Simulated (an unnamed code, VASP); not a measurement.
## PtS2 in two plane-wave programs

One calculation is typed for both programs; each brings its own data sets. How far apart do they land? The cell is taken from a series of runs on this material, whose earlier steps may have relaxed, scaled, displaced or heated it; both programs get it as it stands.

Program: the unnamed code. Level of theory: plane waves, with VASP 6.6.1 beside it; PBEsol. Results are calculated unless marked as measured.

**1. The starting structure**

The cell holds 3 atoms: 1 Pt and 2 S. Cell: a = 3.642 Å, b = 3.563 Å, c = 29.504 Å, α = 90.0°, β = 90.0°, γ = 120.7°. Vacuum lies along c.

As a file:

```xyz
3
Lattice="3.6419 0.0000 0.0000 -1.8210 3.0621 0.0000 0.0000 0.0000 29.5040" Properties=species:S:1:pos:R:3
Pt    0.0000    0.0000   10.0000
S     0.0000    2.0594   11.1865
S     1.8210    1.0028    8.8135
```

**2. VASP: zone-centre phonons, PBEsol, pair 1**

Second derivatives magnify differences that forces hide, and they need a tight electronic threshold.

Lines of VASP's logs that name or quote its potential files are left out.

Input file INCAR:

```
SYSTEM = PtS2
PREC = Accurate
ENCUT = 500
EDIFF = 1E-08
NELM = 120
ISMEAR = 0
SIGMA = 0.01
LREAL = .FALSE.
ALGO = Normal
GGA = PS
NBANDS = 17
LASPH = .TRUE.
LORBIT = 11
LWAVE = .FALSE.
LCHARG = .FALSE.
ISIF = 2
LDIPOL = .TRUE.
IDIPOL = 3
DIPOL = 0.5 0.5 0.339
LVHAR = .TRUE.
IBRION = 8
GGA_COMPAT = .FALSE.
EFERMI = MIDGAP
NELMDL = -8
KPAR = 2
```

Input file POSCAR:

```
PtS2
1.0
    3.6419241458      0.0000000000      0.0000000000
   -1.8209620729      3.0621347853      0.0000000000
    0.0000000000      0.0000000000     29.5040000000
Pt S
1 2
Direct
    0.0000000000      0.0000000000      0.3389370933
    0.3362619826      0.6725239653      0.3791510072
    0.6637380174      0.3274760347      0.2987231794
```

Input file KPOINTS:

```
Automatic mesh
0
Gamma
9 9 1
0 0 0
```

The projector-augmented-wave data sets are Pt and S (PBE family, release 64).

On the command line:

```
$ mpirun -np 2 vasp_std
```

Numbers of over 12 decimals in the logs are rounded to 6 here.

What it wrote:

```text
[banner, memory and clock lines left out]
running    2 mpi-ranks, on    1 nodes
 distrk:  each k-point on    1 cores,    2 groups
 distr:  one band on    1 cores,    1 groups

 POSCAR found type information on POSCAR PtS
 POSCAR found :  2 types and       3 ions
|                                                                             |
|               ----> ADVICE to this user running VASP <----                  |
|                                                                             |
|     You enforced a specific xc type in the INCAR file but a different       |
|     [... a line on the potential file left out ...]
|     I HOPE YOU KNOW WHAT YOU ARE DOING!                                     |
|                                                                             |

 LDA part: xc-table for (Slater+PW92), standard interpolation
 POSCAR, INCAR and KPOINTS ok, starting setup
 FFT: planning ... GRIDC
 FFT: planning ... GRID_SOFT
 FFT: planning ... GRID
 WAVECAR not read
 entering main loop
       N       E                     dE             d eps       ncg     rms          rms(c)
DAV:   1     0.176308670482E+03    0.17631E+03   -0.68065E+03   850   0.879E+02
DAV:   2     0.288153155245E+01   -0.17343E+03   -0.16392E+03  1404   0.164E+02
DAV:   3    -0.179103484726E+02   -0.20792E+02   -0.20470E+02  1101   0.725E+01
DAV:   4    -0.182952023383E+02   -0.38485E+00   -0.38410E+00  1142   0.119E+01
DAV:   5    -0.183038929481E+02   -0.86906E-02   -0.86885E-02  1223   0.171E+00
DAV:   6    -0.183041779840E+02   -0.28504E-03   -0.28503E-03  1296   0.295E-01
DAV:   7    -0.183041866926E+02   -0.87085E-05   -0.87086E-05  1247   0.426E-02
DAV:   8    -0.183041871307E+02   -0.43813E-06   -0.43808E-06  1303   0.821E-03    0.177E+01
DAV:   9    -0.171735418522E+02    0.11306E+01   -0.76653E+00  1013   0.254E+01    0.112E+01
DAV:  10    -0.169910098342E+02    0.18253E+00   -0.20775E+00   944   0.143E+01    0.436E+00
DAV:  11    -0.169157112035E+02    0.75299E-01   -0.17200E-01  1064   0.405E+00    0.970E-01
DAV:  12    -0.169099977905E+02    0.57134E-02   -0.34327E-02  1130   0.158E+00    0.277E-01
DAV:  13    -0.169102016383E+02   -0.20385E-03   -0.20528E-03  1130   0.321E-01    0.311E-01
DAV:  14    -0.169102280081E+02   -0.26370E-04   -0.84495E-05  1185   0.781E-02    0.337E-01
[...]
DAV:  28    -0.169104126541E+02   -0.20358E-06   -0.15770E-08   982   0.668E-04    0.224E-03
DAV:  29    -0.169104128488E+02   -0.19466E-06   -0.36243E-08  1102   0.944E-04    0.521E-04
DAV:  30    -0.169104130197E+02   -0.17088E-06   -0.30088E-09   939   0.247E-04    0.919E-05
DAV:  31    -0.169104131425E+02   -0.12283E-06   -0.14461E-09   905   0.149E-04    0.186E-04
DAV:  32    -0.169104131929E+02   -0.50420E-07   -0.20313E-10   947   0.744E-05    0.390E-05
DAV:  33    -0.169104132235E+02   -0.30556E-07   -0.21331E-10   906   0.595E-05    0.227E-05
DAV:  34    -0.169104132363E+02   -0.12811E-07    0.18003E-10   976   0.322E-05    0.505E-05
DAV:  35    -0.169104132417E+02   -0.54240E-08    0.17588E-10   909   0.222E-05
   1 F= -.16910413E+02 E0= -.16910413E+02  d E =0.000000E+00
 Linear response reoptimize wavefunctions to high precision
DAV:   1    -0.169104132475E+02   -0.58044E-08    0.19912E-10   885   0.146E-05
DAV:   2    -0.169104132475E+02   -0.17280E-10    0.20678E-10   906   0.352E-06
 Linear response DOF=           6
 Linear response progress:
  Degree of freedom:   1/  6
       N       E                     dE             d eps       ncg     rms          rms(c)
RMM:   1    -0.252863810353E+00   -0.25286E+00   -0.25489E-01  1561   0.337E+00
RMM:   2    -0.243206428070E+00    0.96574E-02   -0.86669E-03  1331   0.569E-01    0.242E-01
[...]
RMM:  13    -0.243050759167E+00   -0.20045E-06   -0.48098E-08  1583   0.729E-05    0.408E-06
RMM:  14    -0.243050801170E+00   -0.42004E-07    0.65233E-08  1627   0.577E-05    0.413E-06
RMM:  15    -0.243050772230E+00    0.28940E-07    0.11403E-08  1618   0.518E-05    0.137E-06
RMM:  16    -0.243050768529E+00    0.37011E-08    0.20393E-09  1570   0.468E-05    0.985E-07
 first order change of Fermi-energy   0.23460E-02
 force on displaced ion       1 direction 2 :   0.000 -17.491  -0.247
 Linear response progress:
  Degree of freedom:   3/  6
       N       E                     dE             d eps       ncg     rms          rms(c)
RMM:   1    -0.324078117034E+00   -0.32408E+00   -0.47072E-01  1933   0.356E+00
RMM:   2    -0.287070194702E+00    0.37008E-01   -0.18994E-02  1523   0.813E-01    0.456E-01
RMM:   3    -0.279623791312E+00    0.74464E-02   -0.43956E-02  1573   0.839E-01    0.338E-01
RMM:   4    -0.275170102574E+00    0.44537E-02   -0.44921E-03  1498   0.314E-01    0.119E-01
RMM:   5    -0.275473374478E+00   -0.30327E-03   -0.78092E-04  1519   0.134E-01    0.535E-02
RMM:   6    -0.275825703401E+00   -0.35233E-03   -0.53227E-05  1535   0.400E-02    0.166E-02
RMM:   7    -0.275912259164E+00   -0.86556E-04   -0.13666E-05  1531   0.167E-02    0.550E-03
RMM:   8    -0.275939855408E+00   -0.27596E-04   -0.36455E-06  1520   0.755E-03    0.289E-03
RMM:   9    -0.276006869995E+00   -0.67015E-04   -0.39106E-06  1516   0.733E-03    0.156E-03
RMM:  10    -0.276045856700E+00   -0.38987E-04   -0.10393E-06  1569   0.402E-03    0.646E-04
RMM:  11    -0.276060647284E+00   -0.14791E-04    0.34530E-06  1575   0.207E-03    0.487E-04
[...]
RMM:  26    -0.276055540892E+00   -0.46321E-08   -0.29131E-08  1370   0.578E-05    0.832E-08
 first order change of Fermi-energy   0.13541E+00
 force on displaced ion       1 direction 3 :   0.000  -0.196 -18.556
 Linear response progress:
  Degree of freedom:   4/  6
       N       E                     dE             d eps       ncg     rms          rms(c)
RMM:   1    -0.997044911934E-01   -0.99704E-01    0.19301E-02  3399   0.205E+00
RMM:   2    -0.976232272682E-01    0.20813E-02   -0.28502E-03  2311   0.335E-01    0.158E-01
RMM:   3    -0.976946928262E-01   -0.71466E-04   -0.11703E-04  2286   0.700E-02    0.858E-02
RMM:   4    -0.978478371105E-01   -0.15314E-03   -0.42021E-05  2419   0.398E-02    0.110E-02
RMM:   5    -0.978247701742E-01    0.23067E-04   -0.64250E-07  2514   0.874E-03    0.427E-03
RMM:   6    -0.978056706173E-01    0.19100E-04   -0.77972E-07  2507   0.323E-03    0.119E-03
RMM:   7    -0.978123707644E-01   -0.67001E-05   -0.58379E-07  2508   0.116E-03    0.266E-04
RMM:   8    -0.978128437439E-01   -0.47298E-06   -0.45826E-07  2576   0.370E-04    0.945E-05
RMM:   9    -0.978127709150E-01    0.72829E-07   -0.40871E-07  2549   0.162E-04    0.497E-05
RMM:  10    -0.978127380628E-01    0.32852E-07   -0.52843E-07  2477   0.154E-04    0.101E-05
RMM:  11    -0.978128172146E-01   -0.79152E-07   -0.43796E-07  2675   0.903E-05    0.660E-06
RMM:  12    -0.978128473968E-01   -0.30182E-07   -0.44264E-07  2591   0.804E-05    0.409E-06
RMM:  13    -0.978128665821E-01   -0.19185E-07   -0.37313E-07  2529   0.801E-05    0.888E-07
RMM:  14    -0.978128604953E-01    0.60868E-08   -0.32623E-07  2519   0.764E-05    0.466E-07
RMM:  15    -0.978128599677E-01    0.52752E-09   -0.35591E-07  2287   0.761E-05    0.213E-07
RMM:  16    -0.978128598389E-01    0.12888E-09   -0.34796E-07  2307   0.760E-05    0.106E-07
RMM:  17    -0.978128606212E-01   -0.78237E-09   -0.36615E-07  2266   0.760E-05    0.725E-08
 first order change of Fermi-energy  -0.55173E-03
 force on displaced ion       2 direction 1 :  -9.076   0.001  -0.001
 Linear response progress:
  Degree of freedom:   5/  6
       N       E                     dE             d eps       ncg     rms          rms(c)
RMM:   1    -0.991489321725E-01   -0.99149E-01    0.16837E-02  2069   0.205E+00
RMM:   2    -0.970370106030E-01    0.21119E-02   -0.28041E-03  1410   0.332E-01    0.157E-01
RMM:   3    -0.971040097882E-01   -0.66999E-04   -0.11017E-04  1394   0.691E-02    0.853E-02
RMM:   4    -0.972509543481E-01   -0.14694E-03   -0.40817E-05  1479   0.385E-02    0.117E-02
RMM:   5    -0.972368080353E-01    0.14146E-04   -0.34352E-06  1552   0.104E-02    0.570E-03
RMM:   6    -0.972194909800E-01    0.17317E-04   -0.55402E-07  1533   0.505E-03    0.224E-03
RMM:   7    -0.972145577566E-01    0.49332E-05   -0.15590E-07  1536   0.158E-03    0.767E-04
RMM:   8    -0.972198225207E-01   -0.52648E-05   -0.46925E-08  1523   0.904E-04    0.154E-04
RMM:   9    -0.972197252695E-01    0.97251E-07    0.20226E-08  1576   0.255E-04    0.719E-05
RMM:  10    -0.972195236892E-01    0.20158E-06    0.10141E-07  1526   0.147E-04    0.214E-05
RMM:  11    -0.972196010932E-01   -0.77404E-07   -0.38798E-08  1594   0.108E-04    0.876E-06
RMM:  12    -0.972196425104E-01   -0.41417E-07   -0.26850E-08  1636   0.827E-05    0.684E-06
RMM:  13    -0.972196605954E-01   -0.18085E-07   -0.91573E-08  1577   0.846E-05    0.269E-06
RMM:  14    -0.972196730315E-01   -0.12436E-07   -0.86070E-08  1622   0.796E-05    0.157E-06
RMM:  15    -0.972196707041E-01    0.23274E-08   -0.12690E-07  1579   0.789E-05    0.982E-07
RMM:  16    -0.972196709848E-01   -0.28073E-09   -0.14686E-07  1584   0.780E-05    0.538E-07
RMM:  17    -0.972196692729E-01    0.17119E-08   -0.14412E-07  1531   0.762E-05    0.280E-07
RMM:  18    -0.972196687535E-01    0.51939E-09   -0.16554E-07  1483   0.757E-05    0.241E-07
RMM:  19    -0.972196682702E-01    0.48333E-09   -0.16419E-07  1489   0.756E-05    0.163E-07
RMM:  20    -0.972196687889E-01   -0.51874E-09   -0.16813E-07  1571   0.758E-05    0.982E-08
 first order change of Fermi-energy   0.22756E+00
 force on displaced ion       2 direction 2 :   0.000  -9.674  -0.125
 Linear response progress:
  Degree of freedom:   6/  6
       N       E                     dE             d eps       ncg     rms          rms(c)
RMM:   1    -0.148500129784E+00   -0.14850E+00   -0.29596E-02  2201   0.203E+00
RMM:   2    -0.136024551428E+00    0.12476E-01   -0.58181E-03  1500   0.480E-01    0.303E-01
RMM:   3    -0.133915830305E+00    0.21087E-02   -0.13716E-02  1569   0.441E-01    0.244E-01
RMM:   4    -0.132358823849E+00    0.15570E-02   -0.15972E-03  1484   0.187E-01    0.114E-01
RMM:   5    -0.132387296404E+00   -0.28473E-04   -0.24264E-04  1522   0.708E-02    0.349E-02
RMM:   6    -0.132558898568E+00   -0.17160E-03   -0.13814E-05  1539   0.192E-02    0.114E-02
RMM:   7    -0.132658796340E+00   -0.99898E-04   -0.34242E-06  1539   0.931E-03    0.418E-03
RMM:   8    -0.132703338624E+00   -0.44542E-04   -0.88341E-07  1543   0.446E-03    0.234E-03
RMM:   9    -0.132750126693E+00   -0.46788E-04   -0.11526E-06  1500   0.392E-03    0.136E-03
RMM:  10    -0.132796408578E+00   -0.46282E-04   -0.13640E-06  1528   0.356E-03    0.765E-04
RMM:  11    -0.132823495845E+00   -0.27087E-04   -0.13233E-06  1594   0.265E-03    0.404E-04
RMM:  12    -0.132824783740E+00   -0.12879E-05    0.81302E-07  1606   0.605E-04    0.222E-04
RMM:  13    -0.132830020373E+00   -0.52366E-05    0.27978E-06  1613   0.125E-03    0.139E-04
RMM:  14    -0.132829363807E+00    0.65657E-06   -0.13452E-06  1657   0.573E-04    0.785E-05
[...]
RMM:  20    -0.132824819342E+00    0.18226E-06    0.77340E-08  1622   0.988E-05    0.185E-06
RMM:  21    -0.132824835699E+00   -0.16357E-07    0.11467E-07  1575   0.796E-05    0.925E-07
RMM:  22    -0.132824861227E+00   -0.25528E-07    0.18731E-07  1567   0.784E-05    0.769E-07
RMM:  23    -0.132824896922E+00   -0.35696E-07    0.16649E-07  1546   0.769E-05    0.517E-07
RMM:  24    -0.132824937894E+00   -0.40972E-07    0.17148E-07  1556   0.768E-05    0.359E-07
RMM:  25    -0.132824958387E+00   -0.20493E-07    0.16261E-07  1494   0.765E-05    0.277E-07
RMM:  26    -0.132824978785E+00   -0.20398E-07    0.16757E-07  1570   0.766E-05    0.101E-07
RMM:  27    -0.132824979670E+00   -0.88481E-09    0.16274E-07  1481   0.764E-05    0.627E-08
 first order change of Fermi-energy  -0.53591E+00
 force on displaced ion       2 direction 3 :  -0.000  -0.137 -11.124
 Linear response finished
```

Parts of OUTCAR (step 2):

```text
ion  position               nearest neighbor table
   1  0.000  0.000  0.339-   3 2.38   2 2.38   3 2.39   2 2.39   3 2.39   2 2.39
   2  0.336  0.673  0.379-   1 2.38   1 2.39   1 2.39
   3  0.664  0.327  0.299-   1 2.38   1 2.39   1 2.39

  LATTYP: Found a base centered orthorhombic cell.
 ALAT       =     3.6419241458
 B/A-ratio  =     1.6816027258
 C/A-ratio  =     8.1012121117

 Subroutine GETGRP returns: Found  4 space group operations
 (whereof  2 operations were pure point group operations)

The static configuration has the point symmetry C_1h.
 The point group associated with its full space group is C_2h.

 Found     25 irreducible k-points:

   k-points           NKPTS =     25   k-points in BZ     NKDIM =     25   number of bands    NBANDS=     17

   dimension x,y,z NGX =    28 NGY =   28 NGZ =  216
   dimension x,y,z NGXF=    56 NGYF=   56 NGZF=  432

   ENCUT  =  500.0 eV  36.75 Ry    6.06 a.u.   6.64  6.50 53.79*2*pi/ulx,y,z

   NELECT =      22.0000    total number of electrons

 k-points in reciprocal lattice and weights: Automatic mesh
   0.00000000  0.00000000  0.00000000       0.012
   0.11111111 -0.00000000  0.00000000       0.049
   0.22222222  0.00000000  0.00000000       0.049
   0.33333333 -0.00000000  0.00000000       0.049
   0.44444444  0.00000000  0.00000000       0.049
   0.00000000  0.11111111  0.00000000       0.025
   0.11111111  0.11111111  0.00000000       0.049
   0.22222222  0.11111111  0.00000000       0.049
   0.33333333  0.11111111  0.00000000       0.049
[...]
0.00000000  0.44444444  0.00000000       0.025
   0.11111111  0.44444444  0.00000000       0.025

 dipolmoment           0.000000      0.000000      0.000000 electrons x Angstroem

 average (electrostatic) potential at core
       1 -78.3113       2 -95.5190       3 -95.5191

  Total       -1.9572490     -0.6018399     -0.0755664      0.0000000     -0.0015865      0.0000000
  in kB       -9.5306073     -2.9305927     -0.3679623      0.0000000     -0.0077253      0.0000000
  external PRESSURE =      -4.2763874 kB  Pullay stress =       0.0000000 kB

  energy-cutoff  :      500.00
  volume of cell :      329.03
      direct lattice vectors                 reciprocal lattice vectors
     3.641924146  0.000000000  0.000000000     0.274580129  0.163284778  0.000000000
    -1.820962073  3.062134785  0.000000000     0.000000000  0.326569557  0.000000000
     0.000000000  0.000000000 29.504000000     0.000000000  0.000000000  0.033893709

 POSITION                                       TOTAL-FORCE (eV/Angst)
 -----------------------------------------------------------------------------------
      0.00000      0.00000     10.00000         0.000000      0.000000      0.000000
     -0.00000      2.05936     11.18647         0.000000     -0.000639     -0.019756
      1.82096      1.00278      8.81353        -0.000000      0.000639      0.019756
 -----------------------------------------------------------------------------------
    total drift:                                0.000000      0.000001      0.000006

 Eigenvectors and eigenvalues of the dynamical matrix
 ----------------------------------------------------

   1 f  =    9.852655 THz    61.906054 2PiTHz  328.649179 cm-1    40.747287 meV
             X         Y         Z           dx          dy          dz
      0.000000  0.000000 10.000000    -0.000000   -0.000000   -0.000000
     -0.000000  2.059359 11.186471     0.000000   -0.040747   -0.705932
      1.820962  1.002776  8.813529     0.000000    0.040747    0.705932

   2 f  =    9.799738 THz    61.573568 2PiTHz  326.884066 cm-1    40.528441 meV
             X         Y         Z           dx          dy          dz
      0.000000  0.000000 10.000000    -0.000000    0.087621    0.484756
     -0.000000  2.059359 11.186471     0.000000   -0.108103   -0.605789
      1.820962  1.002776  8.813529     0.000000   -0.108103   -0.605789

   3 f  =    9.399437 THz    59.058404 2PiTHz  313.531469 cm-1    38.872930 meV
             X         Y         Z           dx          dy          dz
      0.000000  0.000000 10.000000     0.000000    0.489580   -0.087884
     -0.000000  2.059359 11.186471    -0.000000   -0.603846    0.107999
      1.820962  1.002776  8.813529    -0.000000   -0.603846    0.107999

   4 f  =    9.073235 THz    57.008819 2PiTHz  302.650556 cm-1    37.523870 meV
             X         Y         Z           dx          dy          dz
      0.000000  0.000000 10.000000     0.497420   -0.000000    0.000000
     -0.000000  2.059359 11.186471    -0.613422    0.000000   -0.000000
      1.820962  1.002776  8.813529    -0.613422    0.000000   -0.000000

   5 f  =    8.985743 THz    56.459091 2PiTHz  299.732139 cm-1    37.162032 meV
             X         Y         Z           dx          dy          dz
      0.000000  0.000000 10.000000     0.000000   -0.000000    0.000000
     -0.000000  2.059359 11.186471    -0.000000    0.705932   -0.040747
      1.820962  1.002776  8.813529    -0.000000   -0.705932    0.040747

   6 f  =    8.740515 THz    54.918278 2PiTHz  291.552209 cm-1    36.147851 meV
             X         Y         Z           dx          dy          dz
      0.000000  0.000000 10.000000     0.000000   -0.000000    0.000000
     -0.000000  2.059359 11.186471     0.707107    0.000000   -0.000000
      1.820962  1.002776  8.813529    -0.707107    0.000000   -0.000000

   7 f/i=    0.000161 THz     0.001014 2PiTHz    0.005384 cm-1     0.000668 meV
             X         Y         Z           dx          dy          dz
      0.000000  0.000000 10.000000     0.867510   -0.000000    0.000000
     -0.000000  2.059359 11.186471     0.351729   -0.000000    0.000000
      1.820962  1.002776  8.813529     0.351729   -0.000000    0.000000

   8 f/i=    0.000434 THz     0.002726 2PiTHz    0.014469 cm-1     0.001794 meV
             X         Y         Z           dx          dy          dz
      0.000000  0.000000 10.000000    -0.000000   -0.867526    0.005045
     -0.000000  2.059359 11.186471    -0.000000   -0.351685    0.002037
      1.820962  1.002776  8.813529    -0.000000   -0.351685    0.002037

   9 f/i=    0.054930 THz     0.345138 2PiTHz    1.832283 cm-1     0.227174 meV
             X         Y         Z           dx          dy          dz
      0.000000  0.000000 10.000000    -0.000000    0.005663    0.870208
     -0.000000  2.059359 11.186471    -0.000000    0.001275    0.348355
      1.820962  1.002776  8.813529    -0.000000    0.001275    0.348355

 ELASTIC MODULI CONTR FROM IONIC RELAXATION (kBar)
 Direction    XX          YY          ZZ          XY          YZ          ZX
 --------------------------------------------------------------------------------
 XX        -160.7996    -97.0509   -153.5813     -0.0000     66.9278      0.0000
 YY         -97.0509   -188.1293   -159.8080      0.0000    -86.6567     -0.0000
 ZZ        -153.5813   -159.8080   -181.4543     -0.0000     -1.8936      0.0000
 XY          -0.0000      0.0000     -0.0000    -35.9490      0.0000     67.0264
 YZ          66.9278    -86.6567     -1.8936      0.0000   -152.4532     -0.0000
 ZX           0.0000     -0.0000      0.0000     67.0264     -0.0000   -124.9695
 --------------------------------------------------------------------------------

 vacuum level on the upper side and lower side of the slab         2.031         2.031
```

The gap is read on the k-mesh alone, so it is an upper bound where the band edges lie off the mesh. Energies printed during the response cycles are not total energies of the cell. The PAW data sets were made with PBE, which is usual practice but a small mismatch for other functionals.

**Rerun: the dipole correction in a response run**

The input of VASP's phonon run in step 2 combines linear response (IBRION = 8) with the dipole correction (LDIPOL). VASP doesn't warn of that, but in this version the combination can spoil the modes that move atoms along the normal.

The rerun leaves the dipole correction out. Changes to INCAR:

```diff
-LDIPOL = .TRUE.
-IDIPOL = 3
-DIPOL = 0.5 0.5 0.339
-LVHAR = .TRUE.
-KPAR = 2
+KPAR = 4
```

KPAR shares the k points among the ranks. Before and after:

| run | LDIPOL |
| --- | --- |
| first run | on |
| rerun | off |
| finite displacements | on |

The modes in cm⁻¹, with imaginary ones negative and each column sorted, so that a row need not be the same vibration throughout:

| no. | first run | rerun | finite displacements |
| --- | --- | --- | --- |
| 1 | -1.8 | -0.1 | -0.1 |
| 2 | 0.0 | 0.0 | -0.1 |
| 3 | 0.0 | 0.0 | 0.0 |
| 4 | 291.6 | 291.6 | 291.6 |
| 5 | 299.7 | 299.7 | 299.7 |
| 6 | 302.7 | 302.7 | 302.7 |
| 7 | 313.5 | 313.5 | 313.5 |
| 8 | 326.9 | 325.6 | 325.7 |
| 9 | 328.6 | 328.3 | 328.2 |

Finite displacements (IBRION = 6) are an independent check, and do work with the dipole correction. Row by row, the rerun and that check differ by at most 0.1 cm⁻¹. The first run was on 2 MPI ranks of Intel Xeon 6975P-C (Granite Rapids), shared host. The new runs used another build of VASP 6.6.1, on 4 MPI ranks of AMD EPYC (Zen 3) in a virtual machine, shared host.

Row by row, the first run and the rerun differ by at most 1.8 cm⁻¹. The other numbers above are still those of the first settings.

[end of part 1 of 3]

[Lines on the potential files, build, host, timing and source positions are cut from VASP's logs without a mark.]

[Logs are printed without paths, hosts, clocks, repeated set-up lines and the standing remarks that a program may print on its own settings, such as how far it seeks lower states.]

[Hosts, paths, dates, database ids (printed as entryN), source tags and the programs' standing remarks are cut or masked in the printed files.]

[VASP runs that did not converge can be left out without a line of their own.]
